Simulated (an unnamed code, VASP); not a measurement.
# InP: VASP beside the unnamed code, part 2 of 2

Wanted: the spread between two codes on one cell, functional and k mesh. The cell is taken from a series of runs on this material, whose earlier steps may have relaxed, scaled, displaced or heated it; both programs get it as it stands.

VASP 6.6.1 and the unnamed code.

So far: Set-up; VASP: G0W0 gap, r2SCAN.

### Step 3. The unnamed code: G0W0 gap, r2SCAN

Level of this step: the unnamed code beside VASP: G0W0 on Kohn-Sham DFT, plane waves, r2SCAN (unnamed code).

The unnamed code runs on its default PAW (the set named soft_2) files.

The same cell, functional and mesh now go to the unnamed code, which takes its cutoff from its data sets.

File input.yaml:

```yaml
crystal:
  lattice:
    - [-2.0618155379, -2.9158475, 2.0803724714]
    - [2.0618155379, -2.9158475, 2.0803724714]
    - [0.0, 0.0, 4.1607449428]
  atoms:
    - { symbol: In, position: [-0.0008469998, -0.0008469998, 0.0008469998] }
    - { symbol: P, position: [0.7508469998, 0.7508469998, 0.7491530002] }
kpoints:
  mp_grid: { grid: [6, 6, 6] }
hamiltonian:
  xc: r2scan
scf:
  occupations: { method: fixed }
gw:
  n_empty_bands: 208
  ecut_chi: 150.0
  qp_bands: [v3, c2]
  screening: { model: contour_deformation }
```

Started as:

```console
> dft run input.yaml --threads 14 --pin off --max-ram 73728MiB --backend cpu --events-out ev --progress --plain --runs-dir out
```

Numbers of over 12 decimals in the logs are rounded to 6 here.

The log of the run:

```text
Engine: dft, aarch64-unknown-linux-gnu
Pseudopotentials: kind: paw
Pseudopotential: In, paw, valence charge 13, recommended cutoff 500 eV (meta_gga), In.paw
Pseudopotential: P, paw, valence charge 5, recommended cutoff 500 eV (meta_gga), P.paw
Functional definition: r2SCAN
  parameter k0 = 0.174
  parameter k1 = 0.065
  parameter a1 = 4.9479
  exchange = r2scan_x(k0 = k0, k1 = k1, a1 = a1)
  correlation = r2scan_c
Crystal: 2 atoms, lattice volume = 50.028 Å³
Basis set: ecut = 500 eV, 1243 PW (Γ), exchange–correlation on 128×128×128 points (64 copies of the dense FFT grid, shifted against one another)
Bands: 13, of which v1, the nominal top of the filled ones, is band 9 counted from 1 (8 counted from 0)
Symmetry: 4 space group operations
Space group: Imm2 (ITA 44), of the structure as read, at distance tolerance 3.7e-5 Å
k-points: 46 of 216 (time reversal used)
Non-local potential: In, projectors of the file, l = 0: 2, l = 1: 2, l = 2: 2, l = 3: 2
Non-local potential: P, projectors of the file, l = 0: 2, l = 1: 2, l = 2: 2
PAW form: soft (Blöchl's): semilocal exchange-correlation on the pseudo side does not see the compensation charge
PAW frozen core: In, regenerated for the run's functional (the file was generated under x = pbe(κ = 0.804, μ = 0.219515), c = pbe(β = 0.066725))
PAW frozen core: P, regenerated for the run's functional (the file was generated under x = pbe(κ = 0.804, μ = 0.219515), c = pbe(β = 0.066725))
PAW one-centre angular grid: In, 590 points (default); XC on 289 of its mesh's 2783 points in the sphere
PAW one-centre angular grid: P, 302 points (default); XC on 160 Gauss nodes
Initial density: superposition of atomic densities (neutral atoms: chi_scale 0, normalization atom), corrected by the library's trained network
Initial wavefunctions: pseudopotential atomic-orbital guess
Functional: x = r2scan, c = r2scan; τ floored in thin density (d = 2e-4 eV/Å³)
SCF iter   1: F=—  HF=-6371.709836 eV  |F-HF|=—  |Δ(HF+E_count)|=         —  Δρ=6.93e-3  dr2=1.75e-2  dr2_τ=1.16e-2  ethr=1.77e-3  ⟨swp⟩=5.0  Hψ=3272  notcnv=0  defer=85
preconditioner: auto → none  [insulator: Δε(μ)=1.112 eV  Ē_g=15.593 eV  n_scr=14 (ndim 8)  ℏωp=22.3 eV  f_vac=0.018  ε∞_Penn≈3.0]
SCF iter   2: F=—  HF=-6371.718464 eV  |F-HF|=—  |Δ(HF+E_count)|=   8.63e-3  Δρ=1.86e-3  dr2=1.91e-3  dr2_τ=1.09e-4  ethr=9.73e-5  ⟨swp⟩=3.0  Hψ=1549  notcnv=0  defer=91
SCF iter   3: F=—  HF=-6371.718487 eV  |F-HF|=—  |Δ(HF+E_count)|=   2.30e-5  Δρ=1.10e-3  dr2=3.54e-4  dr2_τ=1.03e-5  ethr=1.06e-5  ⟨swp⟩=3.2  Hψ=1115  notcnv=0  defer=92
SCF iter   4: F=—  HF=-6371.718580 eV  |F-HF|=—  |Δ(HF+E_count)|=   9.29e-5  Δρ=4.89e-4  dr2=7.02e-5  dr2_τ=1.25e-6  ethr=1.96e-6  ⟨swp⟩=1.9  Hψ=680  notcnv=0  defer=92
SCF iter   5: F=—  HF=-6371.718590 eV  |F-HF|=—  |Δ(HF+E_count)|=   9.86e-6  Δρ=9.56e-5  dr2=2.58e-6  dr2_τ=5.86e-8  ethr=3.90e-7  ⟨swp⟩=2.4  Hψ=949  notcnv=0  defer=86
SCF iter   6: F=-6371.718590 eV  HF=-6371.718590 eV  |F-HF|=1.45e-8  |Δ(HF+E_count)|=   6.22e-7  Δρ=1.42e-5  dr2=6.11e-8  dr2_τ=1.65e-9  ethr=5.56e-10  ⟨swp⟩=5.6  Hψ=3350  notcnv=0
SCF 1 converged in 6 iterations: F = -6371.718590 eV  dr2 = 6.11e-8
  greatest PAW one-centre occupation: 0.981 electrons in one spin orbital (limit 2), on the In atom at site 0 (counted from 0), in its partial waves of l = 2
NSCF: frozen V_eff on 46 k-points
G₀W₀ screening: q 1/46
[... further progress lines ...]
NSCF: frozen V_eff on 1 k-points
NSCF: frozen V_eff on 1 k-points
[...]
SCF converged after 6 iterations
Free energy (F): -6371.718590 eV
Harris-Foulkes:  -6371.718590 eV  (|F-HF|=1.45e-8)
Internal energy: -6371.718590 eV  (E = F + TS)
E sigma→0 (E₀):  -6371.718590 eV
Fermi energy:    6.925889 eV
--- Per-component energies (eV) ---
  E_band       = -60.506845
  E_kinetic    = 313.693079
  E_local      = -1396.113965  (includes V_loc(G=0)·N_el)
  E_nonlocal   = 401.637310
  E_hartree    = 552.032027
  E_xc         = -259.216096
  E_vxc        = -171.531636  (∫ρ·V_xc dr)
  E_paw        = -4761.434689  (= ΣΔE_a)
  E_vpaw       = -322.476521  (= ΣTr[D̂ρ^β])
  E_aug_tail   = 0.000008  (compensation charges beyond the density's cutoff)
  E_vtau       = 10.225575  (kinetic-family band-sum trace: ∫τ·v_τ [+ j·A + Jᵃ·Aᵃ] dr)
  E_ewald      = -1223.190969
  E_core_change = 0.874704  (= ΣΔE_core)
  E_smearing   = -0.000000  (= −TS)
  E_closure    = 0.000000  (closes the sum)
  Σ components = -6371.718590   (vs F -6371.718590, Δ=0.00e0)
--- Band table (eV; the first three rows and the last of 46) ---
  k-point 0: bands = [... 5 lower, -5.1414, 6.8615, 6.9149, 6.9259, 8.0977, 11.2788, 11.3216, 11.3763]
  k-point 1: bands = [... 5 lower, -4.8109, 4.7016, 6.5867, 6.6084, 9.1365, 11.7259, 11.8034, 11.8223]
[...]
24    11     10.9551    -7.6568    -4.3325   -12.0028  0.7686    10.9686    10.9685  root
    25     7      2.9003   -17.1192     2.4752   -14.1801  0.7140     2.4298     2.4365  root
    25     8      5.3728   -15.7504     1.4823   -13.8018  0.7544     4.9012     4.9066  root
    25     9      5.4744   -15.9134     1.5578   -13.8918  0.7542     5.0052     5.0106  root
    25    10      9.9057    -8.3129    -3.9827   -12.3068  0.7788     9.9170     9.9170  root
    25    11     11.0867    -7.6939    -4.3643   -12.0764  0.7677    11.1048    11.1048  root
    26     7      1.8979   -17.3191     2.8947   -13.9869  0.7024     1.4564     1.4604  root
    26     8      4.0942   -15.2199     2.0390   -12.6939  0.7361     3.5991     3.6072  root
    26     9      5.1245   -15.6521     1.6648   -13.5112  0.7509     4.6425     4.6484  root
    26    10     10.8111    -8.0701    -4.2164   -12.3410  0.7709    10.8656    10.8655  root
    26    11     11.1077    -7.6215    -4.4220   -12.0432  0.7655    11.1074    11.1074  root
    27     7      1.2365   -16.9176     3.1440   -13.3457  0.7002     0.8045     0.8086  root
    27     8      3.6865   -15.2236     2.2150   -12.5214  0.7276     3.1906     3.1994  root
    27     9      4.7481   -15.4444     1.8070   -13.1542  0.7466     4.2583     4.2649  root
    27    10     10.9560    -8.4562    -4.3502   -12.8715  0.7660    11.0211    11.0210  root
    27    11     11.5307    -6.5367    -4.3161   -10.8058  0.7690    11.4837    11.4837  root
    28     7      1.9068   -17.3216     2.8971   -13.9866  0.7022     1.4648     1.4688  root
    28     8      4.0747   -15.2209     2.0423   -12.6914  0.7359     3.5795     3.5875  root
    28     9      5.1182   -15.6555     1.6595   -13.5211  0.7510     4.6374     4.6434  root
    28    10     10.7447    -8.0911    -4.2191   -12.3654  0.7708    10.8000    10.7999  root
    28    11     11.0784    -7.6055    -4.3980   -12.0019  0.7664    11.0768    11.0768  root
    29     7      1.2826   -16.5997     3.2099   -12.9681  0.6968     0.8566     0.8610  root
    29     8      4.6838   -15.6296     1.7405   -13.4082  0.7464     4.1964     4.2030  root
    29     9      5.3899   -15.9329     1.6021   -13.8653  0.7533     4.9189     4.9243  root
[...]
44     9      5.0941   -15.8150     1.7163   -13.6266  0.7501     4.6161     4.6220  root
    44    10      9.7207    -7.2786    -3.9402   -11.1972  0.7854     9.6991     9.6991  root
    44    11     12.4508    -7.6561    -4.9274   -12.6375  0.7369    12.5049    12.5048  root
    45     7      1.0134   -17.1881     3.2434   -13.5123  0.6969     0.5768     0.5811  root
    45     8      4.4017   -15.5445     1.9845   -13.0817  0.7411     3.9165     3.9234  root
    45     9      4.5005   -15.5765     1.9723   -13.1242  0.7419     4.0136     4.0204  root
    45    10      8.8643    -6.5103    -3.6304   -10.0266  0.7946     8.7504     8.7501  root
    45    11      9.4185    -7.7430    -3.9056   -11.6651  0.7855     9.4351     9.4351  root
```

It took 5.6 min on 14 threads of Arm Neoverse V2, shared host; peak memory 2.4 GiB.

The column dr2 measures how far the density is from self-consistency, as an energy; F and HF (Harris–Foulkes) agree once it is small.

### Step 4. Differences

Known differences besides the potentials themselves: VASP keeps PBE cores, the unnamed code makes them for the functional; fixed occupations in the unnamed code, narrow Gaussian smearing in VASP; the cutoff is 500 eV in the unnamed code and 300 eV in VASP; the unnamed code integrates over frequency by contour deformation, VASP on a grid of NOMEGA points. Total energies have different zeros and are not compared.

Both answers:

```tsv
quantity	unnamed code	VASP	difference
G0W0 gap on the mesh (eV)	1.50	1.50	0.00
Kohn-Sham gap under it (eV)	1.17	1.15	+0.02
```

### Step 5. Outcome

- difference in G0W0 gap on the mesh (G0W0 gap, r2SCAN): -6.3e-4 eV

The difference in G0W0 gap on the mesh is -6.3e-4 eV (G0W0 gap, r2SCAN). How closely two codes agree says nothing of how well the functional describes the real material.

[Lines on the potential files, build, host, timing and source positions are cut from VASP's logs without a mark.]

[Logs are printed without paths, hosts, clocks, repeated set-up lines and the standing remarks that a program may print on its own settings, such as how far it seeks lower states.]

[Hosts, paths, dates, database ids (printed as entryN), source tags and the programs' standing remarks are cut or masked in the printed files.]
